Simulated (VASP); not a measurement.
# Vibrations of CdTe: a test of the settings

Aim: test the modes of CdTe against the numerical settings. The starting structure is a measured crystal structure from the Crystallography Open Database.

Main program and level: VASP 6.6.1; Kohn-Sham DFT with plane waves and PAW; LDA.

### Step 1. The structure

It takes space group F-43m (No. 216, cubic). Conventional cell: a = 6.480 Å, b = 6.480 Å, c = 6.480 Å, α = 90.00°, β = 90.00°, γ = 90.00°. Nearest to Te lie 4 Cd at 2.81 Å. Cd has 4 Te at 2.81 Å nearest. Farther neighbours and most contacts between anions are not listed.

As a file:

```cif
data_structure
_symmetry_space_group_name_H-M 'F-43m'
_symmetry_Int_Tables_number 216
_cell_length_a 6.4800
_cell_length_b 6.4800
_cell_length_c 6.4800
_cell_angle_alpha 90.000
_cell_angle_beta 90.000
_cell_angle_gamma 90.000
_cell_volume 272.10
loop_
_atom_site_label
_atom_site_type_symbol
_atom_site_symmetry_multiplicity
_atom_site_Wyckoff_symbol
_atom_site_fract_x
_atom_site_fract_y
_atom_site_fract_z
_atom_site_occupancy
Te1 Te 4 c 0.25000 0.25000 0.25000 1
Cd1 Cd 4 a 0.00000 0.00000 0.00000 1
```

### Step 2. Reference modes

The cell comes from a relaxation at this level, not shown (66.12 Å³).

Input file INCAR:

```
SYSTEM = CdTe
PREC = Accurate
ENCUT = 450
EDIFF = 1E-08
NELM = 100
ISMEAR = 0
SIGMA = 0.03
LREAL = .FALSE.
ALGO = Normal
GGA = CA
NBANDS = 15
LORBIT = 11
LWAVE = .FALSE.
LCHARG = .FALSE.
KPAR = 2
IBRION = 8
LEPSILON = .TRUE.
ISIF = 2
```

Input file POSCAR:

```
CdTe
1.0
    0.0000000000      3.2094696743      3.2094696743
    3.2094696743      0.0000000000      3.2094696743
    3.2094696743      3.2094696743      0.0000000000
Te Cd
1 1
Direct
    0.7500000000      0.7500000000      0.7500000000
    0.0000000000      0.0000000000      0.0000000000
```

Input file KPOINTS:

```
Automatic mesh
0
Gamma
6 6 6
0 0 0
```

The projector-augmented-wave data sets are Te and Cd (LDA family, release 64).

Started as:

```bash
> mpirun -np 2 vasp_std
```

Log:

```text
[banner, memory and clock lines left out]
running    2 mpi-ranks, on    1 nodes
 distrk:  each k-point on    1 cores,    2 groups
 distr:  one band on    1 cores,    1 groups

 POSCAR found type information on POSCAR TeCd
 POSCAR found :  2 types and       2 ions
 LDA part: xc-table for (Slater(with rela. corr.)+CA(PZ))
 , standard interpolation
 POSCAR, INCAR and KPOINTS ok, starting setup
 FFT: planning ... GRIDC
 FFT: planning ... GRID_SOFT
 FFT: planning ... GRID
 WAVECAR not read
 entering main loop
       N       E                     dE             d eps       ncg     rms          rms(c)
DAV:   1     0.934839797786E+02    0.93484E+02   -0.78227E+03   496   0.938E+02
DAV:   2    -0.271434863721E+01   -0.96198E+02   -0.92220E+02   543   0.239E+02
DAV:   3    -0.625471526534E+01   -0.35404E+01   -0.35339E+01   606   0.479E+01
DAV:   4    -0.628844713650E+01   -0.33732E-01   -0.33730E-01   699   0.403E+00
DAV:   5    -0.628852514593E+01   -0.78009E-04   -0.78009E-04   613   0.185E-01    0.598E+00
DAV:   6    -0.606834536700E+01    0.22018E+00   -0.39089E-01   529   0.829E+00    0.483E+00
DAV:   7    -0.604627539977E+01    0.22070E-01   -0.98302E-02   564   0.219E+00    0.177E+00
DAV:   8    -0.604433752901E+01    0.19379E-02   -0.10340E-02   557   0.128E+00    0.471E-01
DAV:   9    -0.604405500345E+01    0.28253E-03   -0.77060E-04   592   0.314E-01    0.125E-01
DAV:  10    -0.604404424738E+01    0.10756E-04   -0.90657E-05   581   0.878E-02    0.574E-02
DAV:  11    -0.604404825785E+01   -0.40105E-05   -0.21607E-05   572   0.422E-02    0.328E-02
DAV:  12    -0.604404727570E+01    0.98215E-06   -0.21194E-06   508   0.123E-02    0.164E-02
DAV:  13    -0.604404720333E+01    0.72373E-07   -0.60769E-07   606   0.361E-03    0.311E-03
DAV:  14    -0.604404719560E+01    0.77225E-08   -0.53900E-08   585   0.263E-03
   1 F= -.60440472E+01 E0= -.60440472E+01  d E =-.161829E-18
 Linear response reoptimize wavefunctions to high precision
DAV:   1    -0.604404719355E+01    0.20573E-08   -0.71058E-09   557   0.788E-04
DAV:   2    -0.604404719355E+01   -0.27285E-11   -0.22582E-10   331   0.108E-04
 Linear response G [H, r] |phi>, progress :
  Direction:   1
       N       E                     dE             d eps       ncg     rms
RMM:   1    -0.865978651659E+02   -0.86598E+02    0.13946E+02   927   0.676E+01
RMM:   2    -0.891420816606E+02   -0.25442E+01   -0.72046E+00   801   0.160E+01
RMM:   3    -0.892056556473E+02   -0.63574E-01   -0.22576E-01   824   0.267E+00
RMM:   4    -0.892097755219E+02   -0.41199E-02   -0.58568E-03   832   0.410E-01
RMM:   5    -0.892098767558E+02   -0.10123E-03   -0.25351E-04   855   0.857E-02
RMM:   6    -0.892098848644E+02   -0.81087E-05    0.11680E-05   862   0.193E-02
RMM:   7    -0.892098872338E+02   -0.23693E-05    0.86635E-06   864   0.501E-03
RMM:   8    -0.892098877219E+02   -0.48809E-06   -0.21551E-05   819   0.148E-03
RMM:   9    -0.892098881296E+02   -0.40778E-06    0.28202E-05   689   0.689E-04
RMM:  10    -0.892098880394E+02    0.90250E-07    0.52867E-05   599   0.525E-04
RMM:  11    -0.892098878818E+02    0.15759E-06    0.54244E-05   552   0.462E-04
RMM:  12    -0.892098878333E+02    0.48561E-07    0.37310E-05   486   0.466E-04
RMM:  13    -0.892098878891E+02   -0.55860E-07    0.16448E-05   460   0.443E-04
RMM:  14    -0.892098878589E+02    0.30181E-07    0.44678E-05   425   0.470E-04
 Linear response G [H, r] |phi>, progress :
  Direction:   2
       N       E                     dE             d eps       ncg     rms
RMM:   1    -0.881685538034E+02   -0.88169E+02    0.99086E+01   923   0.665E+01
RMM:   2    -0.905799798810E+02   -0.24114E+01   -0.69780E+00   793   0.158E+01
RMM:   3    -0.906469130939E+02   -0.66933E-01   -0.21197E-01   813   0.264E+00
RMM:   4    -0.906505544467E+02   -0.36414E-02   -0.55807E-03   831   0.401E-01
RMM:   5    -0.906506417020E+02   -0.87255E-04   -0.24978E-04   858   0.853E-02
RMM:   6    -0.906506498968E+02   -0.81948E-05    0.27771E-06   861   0.186E-02
RMM:   7    -0.906506520178E+02   -0.21210E-05    0.70013E-07   868   0.478E-03
RMM:   8    -0.906506526281E+02   -0.61033E-06   -0.59122E-06   798   0.134E-03
RMM:   9    -0.906506525032E+02    0.12499E-06   -0.31336E-05   690   0.590E-04
RMM:  10    -0.906506525930E+02   -0.89842E-07   -0.58298E-05   600   0.417E-04
RMM:  11    -0.906506527828E+02   -0.18982E-06   -0.35917E-05   552   0.392E-04
RMM:  12    -0.906506528242E+02   -0.41358E-07   -0.59384E-05   481   0.364E-04
RMM:  13    -0.906506528585E+02   -0.34306E-07   -0.47726E-05   454   0.376E-04
RMM:  14    -0.906506528516E+02    0.69176E-08   -0.48708E-05   415   0.372E-04
 Linear response G [H, r] |phi>, progress :
  Direction:   3
       N       E                     dE             d eps       ncg     rms
RMM:   1    -0.713484862120E+02   -0.71348E+02    0.26731E+02   875   0.695E+01
RMM:   2    -0.757946479674E+02   -0.44462E+01   -0.65634E+00   805   0.152E+01
RMM:   3    -0.758326721334E+02   -0.38024E-01   -0.19321E-01   814   0.238E+00
RMM:   4    -0.758354002348E+02   -0.27281E-02   -0.50061E-03   822   0.367E-01
RMM:   5    -0.758354416881E+02   -0.41453E-04   -0.20633E-04   831   0.691E-02
RMM:   6    -0.758354469792E+02   -0.52911E-05   -0.15599E-05   869   0.157E-02
RMM:   7    -0.758354471882E+02   -0.20901E-06   -0.13817E-06   838   0.419E-03
[...]
RMM:   7    -0.324382609283E+01   -0.72441E-03   -0.27166E-05  2271   0.148E-02    0.629E-03
RMM:   8    -0.324388490497E+01   -0.58812E-04   -0.69331E-05  2275   0.397E-03    0.121E-03
RMM:   9    -0.324391116443E+01   -0.26259E-04   -0.39453E-05  2227   0.141E-03    0.398E-04
RMM:  10    -0.324391436691E+01   -0.32025E-05   -0.37559E-06  2183   0.218E-04    0.155E-04
RMM:  11    -0.324391314839E+01    0.12185E-05   -0.37394E-06  1655   0.828E-05    0.166E-05
RMM:  12    -0.324391301182E+01    0.13657E-06   -0.78869E-07  1047   0.352E-05    0.108E-05
RMM:  13    -0.324391272215E+01    0.28967E-06   -0.15420E-07   760   0.379E-05    0.111E-06
 change of polarisation eV/A/(eV/A) component  1 :     6.259     1.120     0.325
 dielectric tensor                  component  1 :    18.130     3.065     0.891
 Linear response to external field, progress :
  Direction:   2
       N       E                     dE             d eps       ncg     rms          rms(c)
RMM:   1    -0.239908492245E+01   -0.23991E+01   -0.14365E+01  2793   0.328E+00
RMM:   2    -0.322117065792E+01   -0.82209E+00   -0.26064E-02  2230   0.709E-01    0.293E+00
RMM:   3    -0.317342303564E+01    0.47748E-01   -0.30763E-02  2197   0.896E-01    0.164E+00
RMM:   4    -0.322525281791E+01   -0.51830E-01   -0.46750E-02  2212   0.108E+00    0.205E-01
RMM:   5    -0.323945553812E+01   -0.14203E-01   -0.13834E-03  2212   0.208E-01    0.385E-02
RMM:   6    -0.324310240401E+01   -0.36469E-02   -0.73068E-05  2235   0.451E-02    0.212E-02
RMM:   7    -0.324382686120E+01   -0.72446E-03   -0.17787E-05  2269   0.148E-02    0.632E-03
RMM:   8    -0.324388457077E+01   -0.57710E-04   -0.23447E-05  2274   0.396E-03    0.122E-03
RMM:   9    -0.324391108410E+01   -0.26513E-04   -0.32372E-05  2236   0.140E-03    0.398E-04
RMM:  10    -0.324391438499E+01   -0.33009E-05   -0.58521E-06  2192   0.218E-04    0.154E-04
RMM:  11    -0.324391301063E+01    0.13744E-05   -0.15582E-06  1659   0.826E-05    0.166E-05
RMM:  12    -0.324391311383E+01   -0.10320E-06   -0.57027E-07  1043   0.352E-05    0.104E-05
RMM:  13    -0.324391286302E+01    0.25081E-06   -0.17616E-10   764   0.379E-05    0.111E-06
 change of polarisation eV/A/(eV/A) component  2 :     1.120     6.259     0.296
 dielectric tensor                  component  2 :     3.065    18.130     0.811
 Linear response to external field, progress :
  Direction:   3
       N       E                     dE             d eps       ncg     rms          rms(c)
RMM:   1    -0.241677795534E+01   -0.24168E+01   -0.14542E+01  2793   0.327E+00
RMM:   2    -0.322056965579E+01   -0.80379E+00   -0.18848E-02  2235   0.707E-01    0.293E+00
RMM:   3    -0.317341437998E+01    0.47155E-01   -0.30678E-02  2202   0.895E-01    0.164E+00
RMM:   4    -0.322523253601E+01   -0.51818E-01   -0.46401E-02  2210   0.108E+00    0.205E-01
RMM:   5    -0.323943790819E+01   -0.14205E-01   -0.13817E-03  2213   0.208E-01    0.386E-02
RMM:   6    -0.324310232437E+01   -0.36644E-02   -0.72638E-05  2238   0.451E-02    0.213E-02
RMM:   7    -0.324382599955E+01   -0.72368E-03   -0.25147E-05  2267   0.148E-02    0.630E-03
RMM:   8    -0.324388505145E+01   -0.59052E-04   -0.61241E-05  2281   0.397E-03    0.121E-03
RMM:   9    -0.324391150553E+01   -0.26454E-04   -0.22775E-05  2232   0.140E-03    0.397E-04
RMM:  10    -0.324391449308E+01   -0.29876E-05   -0.56724E-06  2181   0.217E-04    0.155E-04
RMM:  11    -0.324391318529E+01    0.13078E-05   -0.35272E-06  1644   0.828E-05    0.167E-05
RMM:  12    -0.324391318841E+01   -0.31233E-08   -0.97028E-07  1070   0.352E-05    0.107E-05
RMM:  13    -0.324391303530E+01    0.15311E-06    0.29544E-10   782   0.379E-05    0.112E-06
 change of polarisation eV/A/(eV/A) component  3 :     0.875     0.570     6.259
 dielectric tensor                  component  3 :     2.395     1.561    18.130
 Linear response DOF=           2
 Linear response progress:
  Degree of freedom:   1/  2
       N       E                     dE             d eps       ncg     rms          rms(c)
RMM:   1    -0.490257493254E-01   -0.49026E-01    0.71393E-02  3283   0.102E+00
RMM:   2    -0.493841823479E-01   -0.35843E-03   -0.17499E-03  2156   0.275E-01    0.112E-01
RMM:   3    -0.494667671320E-01   -0.82585E-04   -0.11757E-04  2228   0.611E-02    0.637E-02
RMM:   4    -0.495986491134E-01   -0.13188E-03   -0.32250E-05  2221   0.324E-02    0.611E-03
RMM:   5    -0.496056525988E-01   -0.70035E-05   -0.25211E-06  2274   0.572E-03    0.236E-03
RMM:   6    -0.496025212471E-01    0.31314E-05   -0.94778E-08  2284   0.158E-03    0.119E-03
RMM:   7    -0.496000336600E-01    0.24876E-05    0.15231E-07  2284   0.499E-04    0.345E-04
RMM:   8    -0.496004030771E-01   -0.36942E-06    0.34435E-08  2311   0.178E-04    0.574E-05
RMM:   9    -0.496003947897E-01    0.82874E-08    0.11857E-08  2318   0.404E-05    0.802E-06
 first order change of Fermi-energy   0.47884E-03
 force on displaced ion       1 direction 1 :  -4.876  -0.000  -0.000
 Born effective charge ion    1 direction 1 :  -2.639   0.000   0.000
 Linear response progress:
  Degree of freedom:   2/  2
       N       E                     dE             d eps       ncg     rms          rms(c)
RMM:   1    -0.432601439867E+00   -0.43260E+00   -0.22423E-01  2278   0.329E+00
RMM:   2    -0.432652536462E+00   -0.51097E-04   -0.21351E-03  2098   0.350E-01    0.102E-01
RMM:   3    -0.432317617362E+00    0.33492E-03   -0.39117E-05  2283   0.447E-02    0.591E-02
RMM:   4    -0.431938605071E+00    0.37901E-03   -0.23038E-05  2044   0.291E-02    0.731E-03
RMM:   5    -0.431940582481E+00   -0.19774E-05   -0.69980E-07  2391   0.569E-03    0.328E-03
RMM:   6    -0.431962098286E+00   -0.21516E-04   -0.36354E-07  2286   0.297E-03    0.551E-04
RMM:   7    -0.431962188391E+00   -0.90106E-07   -0.50745E-08  2378   0.571E-04    0.297E-04
RMM:   8    -0.431964266772E+00   -0.20784E-05   -0.64677E-09  2313   0.240E-04    0.466E-05
RMM:   9    -0.431963923027E+00    0.34375E-06    0.49842E-10  2403   0.518E-05    0.132E-05
RMM:  10    -0.431964007751E+00   -0.84724E-07    0.77962E-09  2345   0.291E-05    0.349E-06
RMM:  11    -0.431963979602E+00    0.28149E-07    0.75599E-09  2430   0.824E-06    0.826E-07
RMM:  12    -0.431963977776E+00    0.18265E-08    0.12817E-09  1797   0.392E-06    0.423E-07
 first order change of Fermi-energy  -0.11167E-03
 force on displaced ion       2 direction 1 :  -4.903  -0.000  -0.000
 Born effective charge ion    2 direction 1 :   2.294   0.000   0.000
 Born effective charges drift removed
 Linear response finished
```

Elapsed: 2.3 min, on 2 MPI ranks of AMD EPYC 7R43, shared host; peak memory 0.43 GiB; 4.6 min of CPU time.

The logs omit lines about the potential files and the build; timing stands in the text.

Parts of OUTCAR (step 2):

```text
ion  position               nearest neighbor table
   1  0.750  0.750  0.750-   2 2.78   2 2.78   2 2.78   2 2.78
   2  0.000  0.000  0.000-   1 2.78   1 2.78   1 2.78   1 2.78

  LATTYP: Found a face centered cubic cell.
 ALAT       =     6.4189393486

 Subroutine GETGRP returns: Found 24 space group operations
 (whereof 24 operations were pure point group operations)

The static configuration has the point symmetry T_d .

 Found     16 irreducible k-points:

   k-points           NKPTS =     16   k-points in BZ     NKDIM =     16   number of bands    NBANDS=     15

   dimension x,y,z NGX =    32 NGY =   32 NGZ =   32
   dimension x,y,z NGXF=    64 NGYF=   64 NGZF=   64

   ENCUT  =  450.0 eV  33.07 Ry    5.75 a.u.   7.85  7.85  7.85*2*pi/ulx,y,z

   NELECT =      18.0000    total number of electrons

 k-points in reciprocal lattice and weights: Automatic mesh
   0.00000000  0.00000000  0.00000000       0.005
   0.16666667  0.00000000  0.00000000       0.037
   0.33333333  0.00000000  0.00000000       0.037
   0.50000000  0.00000000  0.00000000       0.019
   0.16666667  0.16666667  0.00000000       0.028
   0.33333333  0.16666667  0.00000000       0.111
   0.50000000  0.16666667  0.00000000       0.111
  -0.33333333  0.16666667  0.00000000       0.111
  -0.16666667  0.16666667  0.00000000       0.056
[...]
-0.33333333  0.33333333  0.16666667       0.111
  -0.33333333  0.50000000  0.16666667       0.056

 average (electrostatic) potential at core
       1 -92.0925       2 -39.6707

  Total       -0.0129397     -0.0129397     -0.0129397      0.0000000      0.0000000     -0.0000000
  in kB       -0.3135478     -0.3135478     -0.3135478      0.0000000      0.0000000     -0.0000000
  external PRESSURE =      -0.3135478 kB  Pullay stress =       0.0000000 kB

  energy-cutoff  :      450.00
  volume of cell :       66.12
      direct lattice vectors                 reciprocal lattice vectors
     0.000000000  3.209469674  3.209469674    -0.155788978  0.155788978  0.155788978
     3.209469674  0.000000000  3.209469674     0.155788978 -0.155788978  0.155788978
     3.209469674  3.209469674  0.000000000     0.155788978  0.155788978 -0.155788978

 POSITION                                       TOTAL-FORCE (eV/Angst)
 -----------------------------------------------------------------------------------
      4.81420      4.81420      4.81420        -0.000000      0.000000      0.000000
      0.00000      0.00000      0.00000         0.000000     -0.000000     -0.000000
 -----------------------------------------------------------------------------------
    total drift:                               -0.000000     -0.000000     -0.000000

 MACROSCOPIC STATIC DIELECTRIC TENSOR (including local field effects in DFT)
 ------------------------------------------------------
          18.129938     0.000000     0.000000
           0.000000    18.129938     0.000000
          -0.000000    -0.000000    18.129938
 ------------------------------------------------------

 PIEZOELECTRIC TENSOR (including local field effects)  for field in x, y, z        (C/m^2)
          XX          YY          ZZ          XY          YZ          ZX
  --------------------------------------------------------------------------------
  x     0.00000     0.00000    -0.00000     0.00000     0.77894     0.00000
  y    -0.00000    -0.00000     0.00000     0.00000     0.00000     0.77894
  z    -0.00000    -0.00000    -0.00000     0.77894     0.00000     0.00000

 BORN EFFECTIVE CHARGES (including local field effects) (in |e|, cummulative output)
 ---------------------------------------------------------------------------------
 ion    1
    1    -2.46788     0.00000     0.00000
    2     0.00000    -2.46788     0.00000
    3     0.00000     0.00000    -2.46788
 ion    2
    1     2.46788     0.00000     0.00000
    2     0.00000     2.46788     0.00000
    3     0.00000     0.00000     2.46788

 Eigenvectors and eigenvalues of the dynamical matrix
 ----------------------------------------------------

   1 f  =    4.472128 THz    28.099207 2PiTHz  149.174123 cm-1    18.495226 meV
             X         Y         Z           dx          dy          dz
      4.814205  4.814205  4.814205    -0.000000    0.683367    0.000000
      0.000000  0.000000  0.000000     0.000000   -0.730075    0.000000

   2 f  =    4.472128 THz    28.099207 2PiTHz  149.174123 cm-1    18.495226 meV
             X         Y         Z           dx          dy          dz
      4.814205  4.814205  4.814205     0.000000    0.000000   -0.683367
      0.000000  0.000000  0.000000     0.000000    0.000000    0.730075

   3 f  =    4.472128 THz    28.099207 2PiTHz  149.174123 cm-1    18.495226 meV
             X         Y         Z           dx          dy          dz
      4.814205  4.814205  4.814205     0.683367   -0.000000   -0.000000
      0.000000  0.000000  0.000000    -0.730075   -0.000000   -0.000000

   4 f/i=    0.006128 THz     0.038502 2PiTHz    0.204403 cm-1     0.025343 meV
             X         Y         Z           dx          dy          dz
      4.814205  4.814205  4.814205    -0.243833    0.684235   -0.073330
      0.000000  0.000000  0.000000    -0.228233    0.640460   -0.068639

   5 f/i=    0.006128 THz     0.038502 2PiTHz    0.204403 cm-1     0.025343 meV
             X         Y         Z           dx          dy          dz
      4.814205  4.814205  4.814205     0.687797    0.239814   -0.049337
      0.000000  0.000000  0.000000     0.643794    0.224472   -0.046181

   6 f/i=    0.006128 THz     0.038502 2PiTHz    0.204403 cm-1     0.025343 meV
             X         Y         Z           dx          dy          dz
      4.814205  4.814205  4.814205     0.022152    0.085561    0.724706
      0.000000  0.000000  0.000000     0.020735    0.080087    0.678341

 MACROSCOPIC STATIC DIELECTRIC TENSOR IONIC CONTRIBUTION
 ------------------------------------------------------
           3.408812     0.000000     0.000000
           0.000000     3.408812     0.000000
           0.000000     0.000000     3.408812
 ------------------------------------------------------

 ELASTIC MODULI CONTR FROM IONIC RELAXATION (kBar)
 Direction    XX          YY          ZZ          XY          YZ          ZX
 --------------------------------------------------------------------------------
 XX          -0.0000      0.0000     -0.0000      0.0000      0.0000     -0.0000
 YY           0.0000     -0.0000      0.0000      0.0000      0.0000      0.0000
 ZZ          -0.0000      0.0000     -0.0000     -0.0000      0.0000     -0.0000
 XY           0.0000      0.0000     -0.0000   -195.0097      0.0000      0.0000
 YZ           0.0000      0.0000      0.0000      0.0000   -195.0097      0.0000
 ZX          -0.0000      0.0000     -0.0000      0.0000      0.0000   -195.0097
 --------------------------------------------------------------------------------

 PIEZOELECTRIC TENSOR IONIC CONTR  for field in x, y, z        (C/m^2)
          XX          YY          ZZ          XY          YZ          ZX
  --------------------------------------------------------------------------------
  x     0.00000     0.00000     0.00000     0.00000    -0.76719     0.00000
  y    -0.00000     0.00000    -0.00000     0.00000     0.00000    -0.76719
  z     0.00000     0.00000    -0.00000    -0.76719     0.00000     0.00000
```

Energies printed during the response cycles are not total energies of the cell.

Reference: the zone-centre mode is T2 149.2 cm⁻¹.

### Correction: too coarse a k mesh for the dielectric tensor

The dielectric tensor of the phonon run in step 2 comes from a 6×6×6 mesh. It converges far more slowly with the k mesh than the energy does, because the transitions with the least energy weigh most and often lie in a small part of the zone. VASP doesn't warn of that, so only denser meshes can show it.

The rerun has a denser mesh (without the modes, to save time). Changes to INCAR:

```diff
-KPAR = 2
-IBRION = 8
```

KPOINTS:

```
Automatic mesh
0
Gamma
36 36 36
0 0 0
```

VASP rounds the bands to 16 for these ranks. Before and after:

| run | k mesh | ε∞ xx | Born charge xx of the first Te (e) | Born charge xx of the first Cd (e) | wall time |
| --- | --- | --- | --- | --- | --- |
| first run | 6×6×6 | 18.130 | -2.468 | 2.468 | 2.3 min |
| the same again | 6×6×6 | 18.130 | -2.468 | 2.468 | 24 s (on 32 ranks) |
| test | 9×9×9 | 11.378 | -2.191 | 2.191 | 29 s (on 32 ranks) |
| test | 12×12×12 | 9.905 | -2.143 | 2.143 | 57 s (on 32 ranks) |
| test | 18×18×18 | 9.275 | -2.126 | 2.126 | 2.7 min (on 32 ranks) |
| test | 24×24×24 | 9.168 | -2.124 | 2.124 | 6.1 min (on 32 ranks) |
| rerun | 36×36×36 | 9.137 | -2.123 | 2.123 | 45 min |

The last two rows agree within 0.032 in ε∞ and 0.001 e, so these results are converged in this setting to about that. The first run was on 2 MPI ranks of AMD EPYC 7R43 (Zen 3), shared host. The new runs used another build of VASP 6.6.1, and the rerun was on 8 MPI ranks of AMD EPYC (Zen 4) in a virtual machine, shared host.

ε∞ xx goes from 18.130 to 9.137 (-49.6 %), the Born charge xx of the first Te goes from -2.468 to -2.123 e (-14.0 %) and the Born charge xx of the first Cd goes from 2.468 to 2.123 e (-14.0 %). The new values replace the first ones. The other numbers above are still those of the first settings.

(Part 1 of 2 ends here.)

[Lines on the potential files, build, host, timing and source positions are cut from VASP's logs without a mark.]

[Logs are printed without paths, hosts, clocks, repeated set-up lines and the standing remarks that a program may print on its own settings, such as how far it seeks lower states.]

[Hosts, paths, dates, database ids (printed as entryN), source tags and the programs' standing remarks are cut or masked in the printed files.]
